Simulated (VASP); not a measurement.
# Si (P6_3/mmc) in VASP: dielectric tensor with r2SCAN

Aim: the dielectric tensor of Si with r2SCAN.

All numbers are computed with VASP 6.6.1; they aren't measurements. Logs are shortened: lines on timing, memory, paths and dates and some standing lists are left out, and cuts for length are marked.

### 1 The cell of the first run

Symmetry: P6_3/mmc, No. 194, hexagonal system. Conventional cell: a = 3.832 Å, b = 3.832 Å, c = 6.341 Å, α = 90.00°, β = 90.00°, γ = 120.00°. Within 3.1 Å of Si (site symmetry 3m) lie 4 Si at 2.35 to 2.37 Å.

This isn't the form of Si at room conditions, which is diamond.

### 2 Dielectric tensor, r2SCAN

Contents of INCAR:

```
SYSTEM = Si
PREC = Accurate
ENCUT = 520
EDIFF = 1E-8
ISMEAR = 0
SIGMA = 0.01
LREAL = .False.
LASPH = .True.
NELM = 60
ALGO = Normal
ISIF = 2
LWAVE = .False.
LCHARG = .False.
METAGGA = R2SCAN
LMIXTAU = .True.
LCALCEPS = .True.
```

Contents of KPOINTS:

```
regular mesh
0
Gamma
  6 6 4
  0 0 0
```

Contents of POSCAR:

```
Si
1.0
    3.8321295590      0.0000000000      0.0000000000
   -1.9160647795      3.3187215487      0.0000000000
    0.0000000000      0.0000000000      6.3412168605
Si
4
Direct
    0.3333333333      0.6666666667      0.0005609409
    0.6666666667      0.3333333333      0.5005609409
    0.3333333333      0.6666666667      0.3744390591
    0.6666666667      0.3333333333      0.8744390591
```

Potentials or basis: VASP PAW PBE potentials, release 64 (Si).

The run is started by

```
> cat potpaw_PBE.64/Si/POTCAR > POTCAR
> mpirun -np 1 vasp_std > vasp.out
```

OUTCAR:

```text
SYSTEM = Si
   PREC = Accurate
   ENCUT = 520
   EDIFF = 1E-8
   ISMEAR = 0
   LREAL = .False.
   LASPH = .True.
   NELM = 60
   ISIF = 2
   METAGGA = R2SCAN

 ion  position               nearest neighbor table
   1  0.333  0.667  0.001-   4 2.35   4 2.35   4 2.35   3 2.37
   2  0.667  0.333  0.501-   3 2.35   3 2.35   3 2.35   4 2.37
   3  0.333  0.667  0.374-   2 2.35   2 2.35   2 2.35   1 2.37
   4  0.667  0.333  0.874-   1 2.35   1 2.35   1 2.35   2 2.37

  LATTYP: Found a hexagonal cell.
 ALAT       =     3.8321295590
 C/A-ratio  =     1.6547501234

  Lattice vectors:

 A1 = (   3.8321295590,   0.0000000000,   0.0000000000)
 A2 = (  -1.9160647795,   3.3187215487,   0.0000000000)
 A3 = (   0.0000000000,   0.0000000000,   6.3412168605)

Analysis of symmetry for initial positions (statically):
=====================================================================
 Subroutine PRICEL returns:
 Original cell was already a primitive cell.

 Routine SETGRP: Setting up the symmetry group for a
 hexagonal supercell.

 Subroutine GETGRP returns: Found 24 space group operations
 (whereof  6 operations were pure point group operations)
 out of a pool of 24 trial point group operations.

The static configuration has the point symmetry C_3v.
 The point group associated with its full space group is D_6h.

Analysis of symmetry for dynamics (positions and initial velocities):
=====================================================================
 Subroutine PRICEL returns:
 Original cell was already a primitive cell.

 Routine SETGRP: Setting up the symmetry group for a
 hexagonal supercell.

 Subroutine GETGRP returns: Found 24 space group operations
 (whereof  6 operations were pure point group operations)
 out of a pool of 24 trial point group operations.

The dynamic configuration has the point symmetry C_3v.
 The point group associated with its full space group is D_6h.

 Subroutine INISYM returns: Found 24 space group operations
 (whereof  6 operations are pure point group operations),
 and found     1 'primitive' translations

----------------------------------------------------------------------------------------

                                     Primitive cell

  volume of cell :      80.6461

  direct lattice vectors                    reciprocal lattice vectors
     3.832129559  0.000000000  0.000000000     0.260951511  0.150660425  0.000000000
    -1.916064780  3.318721549  0.000000000     0.000000000  0.301320851  0.000000000
     0.000000000  0.000000000  6.341216861     0.000000000  0.000000000  0.157698439

  length of vectors
     3.832129559  3.832129559  6.341216861     0.301320851  0.301320851  0.157698439

  position of ions in fractional coordinates (direct lattice)
     0.333333333  0.666666667  0.000560941
     0.666666667  0.333333333  0.500560941
     0.333333333  0.666666667  0.374439059
     0.666666667  0.333333333  0.874439059

  ion indices of the primitive-cell ions
   primitive index   ion index
                 1           1
                 2           2
                 3           3
                 4           4

----------------------------------------------------------------------------------------

 KPOINTS: regular mesh

Automatic generation of k-mesh.
 Grid dimensions read from file:
 generate k-points for:    6    6    4

 Generating k-lattice:

  Cartesian coordinates                     Fractional coordinates (reciprocal lattice)
     0.043491919  0.025110071  0.000000000     0.166666667 -0.000000000  0.000000000
     0.000000000  0.050220142  0.000000000     0.000000000  0.166666667  0.000000000
     0.000000000  0.000000000  0.039424610     0.000000000  0.000000000  0.250000000

  Length of vectors
     0.050220142  0.050220142  0.039424610

  Shift w.r.t. Gamma in fractional coordinates (k-lattice)
     0.000000000  0.000000000  0.000000000
[... 50 lines left out ...]
   NSW    =      0    number of steps for IOM
   IBRION =     -1    ionic relax: 0-MD 1-quasi-New 2-CG
   NFREE  =      0    steps in history (QN), initial steepest desc. (CG)
   ISIF   =      2    stress and relaxation
   ISYM   =      2    0-nonsym 1-usesym 2-fastsym
   POTIM  = 0.5000    time-step for ionic-motion
   TEBEG  =    0.0;   TEEND  =   0.0 temperature during run
   PSTRESS=    0.0 pullay stress
   NELECT =      16.0000    total number of electrons
   NUPDOWN=      -1.0000    fix difference up-down
   EMIN   =  10.00;   EMAX   =-10.00  energy-range for DOS
   EFERMI =   0.00;   METHOD = LEGACY
   ISMEAR =     0;   SIGMA  =   0.01  broadening in eV -4-tet -1-fermi 0-gaus
   EFERMI_NEDOS =   21; number of points for ismear=-14 and -15
   IALGO  =     38    algorithm
   IMIX   =      4    mixing-type and parameters
     AMIX     =   0.40;   BMIX     =  1.00
     AMIX_MAG =   1.60;   BMIX_MAG =  1.00
  volume/ion in A,a.u.               =      20.16       136.06
  Fermi-wavevector in a.u.,A,eV,Ry     =   0.954817  1.804343 12.404107  0.911676
  Thomas-Fermi vector in A             =   2.083599
   LORBIT       =      0    0 simple, 1 ext, 2 COOP (PROOUT), +10 PAW based schemes
   METAGGA = R2SCAN    functional components
   LHFCALC =     F    Hartree Fock is set to
   AEXX    =    0.0000 exact exchange contribution
   IVDW    =     0    specifies the selected vdW correction
   LEPSILON=     F    determine dielectric tensor
   LRPA    =     F    only Hartree local field effects (RPA)
   LRPA       =     F
 non-spin polarized calculation
 Gauss-broadening in eV      SIGMA  =   0.01
  energy-cutoff  :      520.00
  volume of cell :       80.65
 maximum number of plane-waves:      2208
 NGX is ok and might be reduce to    30
   NGX = 15   NGY = 15   NGZ = 23

 Total electronic dipole moment: p[elc]=(    -0.00007     0.04445     0.00000 ) |e| Angst

 Total electronic dipole moment: p[elc]=(     0.00000     0.00000     0.00000 ) |e| Angst

 number of electron      16.0000000 magnetization

 Free energy of the ion-electron system (eV)
  ---------------------------------------------------
  ext. energy  EPLUGINS =         0.00000000
  ---------------------------------------------------
  free energy    TOTEN  =       -35.02533429 eV

  energy without entropy =      -35.02533429  energy(sigma->0) =      -35.02533429

 E-fermi :   5.9821     XC(G=0):  -9.8211

 val. band max:        5.9406138017   @ k =   0.0000   0.0000   0.0000
 cond. band min:   10000.0000000000   @ k =   0.0000   0.0000   0.0000
 fundamental gap:   9994.0593861983
 Fermi energy:         5.9820853243

 k-point     1 :       0.0000    0.0000    0.0000
  band No.  band energies     occupation
      1      -6.8199      2.00000
      2      -4.4284      2.00000
      3      -1.5809      2.00000
      4       4.3371      2.00000
      5       4.3371      2.00000
      6       5.5638      2.00000
      7       5.9406      2.00000
      8       5.9406      2.00000
      9   10000.0000      0.00000
     10   10000.0000      0.00000
     11   10000.0000      0.00000
     12   10000.0000      0.00000
[... 331 lines left out ...]
 k-point    24 :      -0.5000    0.5000    0.0000
  band No.  band energies     occupation
      1      -4.5230      2.00000
      2      -2.8626      2.00000
      3      -2.0161      2.00000
      4      -0.2853      2.00000
      5       1.0776      2.00000
      6       2.7215      2.00000
      7       2.8425      2.00000
      8       4.4147      2.00000
      9   10000.0000      0.00000
     10   10000.0000      0.00000
     11   10000.0000      0.00000
     12   10000.0000      0.00000

 [... further k-points ...]

------------------------ aborting loop because EDIFF is reached ----------------------------------------

            Ionic dipole moment: p[ion]=(     0.00000     0.00000    -6.34122 ) |e| Angst

 Total electronic dipole moment: p[elc]=(    -0.00000    -0.00000     0.04968 ) |e| Angst

 MACROSCOPIC STATIC DIELECTRIC TENSOR (including local field effects)
 ------------------------------------------------------
          10.982564     0.000000     0.000000
           0.000000    10.982564     0.000000
           0.000000     0.000000    12.147513
 ------------------------------------------------------

 PIEZOELECTRIC TENSOR (including local field effects) (e Angst)
          XX          YY          ZZ          XY          YZ          ZX
  --------------------------------------------------------------------------------
  x    -0.00000     0.00000     0.00000     0.00000     0.00000     0.00000
  y     0.00000     0.00000    -0.00000     0.00000     0.00000     0.00000
  z    -0.00000     0.00000     0.00000     0.00000     0.00000    -0.00000

 PIEZOELECTRIC TENSOR (including local field effects) (C/m^2)
          XX          YY          ZZ          XY          YZ          ZX
  --------------------------------------------------------------------------------
  x    -0.00000     0.00000     0.00000     0.00000     0.00000     0.00000
  y     0.00000     0.00000    -0.00000     0.00000     0.00000     0.00000
  z    -0.00000     0.00000     0.00000     0.00000     0.00000    -0.00000

 BORN EFFECTIVE CHARGES (including local field effects) (in |e|, cummulative output)
 ---------------------------------------------------------------------------------
 ion    1
    1    -0.00000     0.00000    -0.00000
    2     0.00000    -0.00000    -0.00000
    3     0.00000     0.00000    -0.00000
 ion    2
    1     0.00000     0.00000    -0.00000
    2    -0.00000     0.00000     0.00000
    3     0.00000     0.00000    -0.00000
 ion    3
    1     0.00000     0.00000     0.00000
    2     0.00000    -0.00000     0.00000
    3     0.00000    -0.00000    -0.00000
 ion    4
    1     0.00000    -0.00000     0.00000
    2     0.00000     0.00000    -0.00000
    3     0.00000     0.00000     0.00000

  FORCE on cell =-STRESS in cart. coord.  units (eV):
  Direction    XX          YY          ZZ          XY          YZ          ZX
  --------------------------------------------------------------------------------------
  -------------------------------------------------------------------------------------
  Total       -0.0475633     -0.0475633     -0.1668320      0.0000000      0.0000000      0.0000000
  in kB       -0.9449279     -0.9449279     -3.3144101      0.0000000      0.0000000      0.0000000
  external PRESSURE =      -1.7347553 kB  Pullay stress =       0.0000000 kB

 VOLUME and BASIS-vectors are now :
 -----------------------------------------------------------------------------
  energy-cutoff  :      520.00
  volume of cell :       80.65
      direct lattice vectors                 reciprocal lattice vectors
     3.832129559  0.000000000  0.000000000     0.260951511  0.150660425  0.000000000
    -1.916064780  3.318721549  0.000000000     0.000000000  0.301320851  0.000000000
     0.000000000  0.000000000  6.341216861     0.000000000  0.000000000  0.157698439

 POSITION                                       TOTAL-FORCE (eV/Angst)
 -----------------------------------------------------------------------------------
     -0.00000      2.21248      0.00356         0.000000      0.000000     -0.009316
      1.91606      1.10624      3.17417        -0.000000      0.000000     -0.009316
     -0.00000      2.21248      2.37440         0.000000     -0.000000      0.009316
      1.91606      1.10624      5.54501        -0.000000      0.000000      0.009316
 -----------------------------------------------------------------------------------
    total drift:                               -0.000000      0.000000     -0.000000

  FREE ENERGIE OF THE ION-ELECTRON SYSTEM (eV)
  ---------------------------------------------------
  free  energy   TOTEN  =       -35.0253342877 eV

  energy  without entropy=      -35.0253342877  energy(sigma->0) =      -35.02533429
```

Wall time 27 min (1 thread of AMD EPYC 9R45 (Zen 5), shared host); peak memory 0.36 GiB.

Results:

- Band gap on the k mesh: 0.62 eV (least direct gap 1.38 eV)
- Electronic dielectric tensor (diagonal): 10.98, 10.98, 12.15
- Born charges (mean of the diagonal): Si +0.00 e

Electronic dielectric tensor:
```
10.98  0.00  0.00
 0.00 10.98  0.00
 0.00  0.00 12.15
```

Born effective charge tensors (e):
atom 1, Si
```
0.00 0.00 0.00
0.00 0.00 0.00
0.00 0.00 0.00
```
atom 2, Si
```
0.00 0.00 0.00
0.00 0.00 0.00
0.00 0.00 0.00
```
atom 3, Si
```
0.00 0.00 0.00
0.00 0.00 0.00
0.00 0.00 0.00
```
atom 4, Si
```
0.00 0.00 0.00
0.00 0.00 0.00
0.00 0.00 0.00
```

Dipole moments of the cell (e·Å, modulo the quantum; the electronic one includes what the last applied field induces): ionic 0.000, 0.000, -6.341; electronic 0.000, 0.000, 0.050

Caveat: the gap is small at this level, so the dielectric constant is sensitive to it; the PAW data sets were made with another functional, which shifts forces and pressure a little.

Where the log of VASP gives a gap of about 10000 eV, its empty bands hold a placeholder energy. The results here don't use that gap.

A closer look at the VASP input:

The output of the VASP run above holds a warning:

```
One or more components of EFIELD_PEAD are too large for comfort. In
all probability, you are too near to the onset of Zener tunneling.
Possible SOLUTIONS:
) Choose a smaller electric field.
) Use a less dense grid of k-points.
```

The finite field is too strong for this gap and k mesh. Near the onset of Zener tunnelling the polarised state is no longer stable, and the response needn't be linear. A weaker field also needs a tight EDIFF, as the signal shrinks with it.

So the calculation was run again with this line in the INCAR, all else as before:

```
EFIELD_PEAD = 0.002 0.002 0.002
```

The warning no longer appears.

|  | first run | second run |
| --- | --- | --- |
| electronic dielectric constant, mean of the diagonal | 11.37 | 11.50 |

With the change the dielectric constant rises by 0.13 (1.1 %). The weaker field's signal is nearer the noise of the electronic convergence, so the difference is a guide to the uncertainty rather than a correction.

Both runs used VASP 6.6.1, the later one in a build with local bug fixes that don't change this comparison. The second took 11 min on one core of an Intel Xeon 6975P-C, on a shared host.
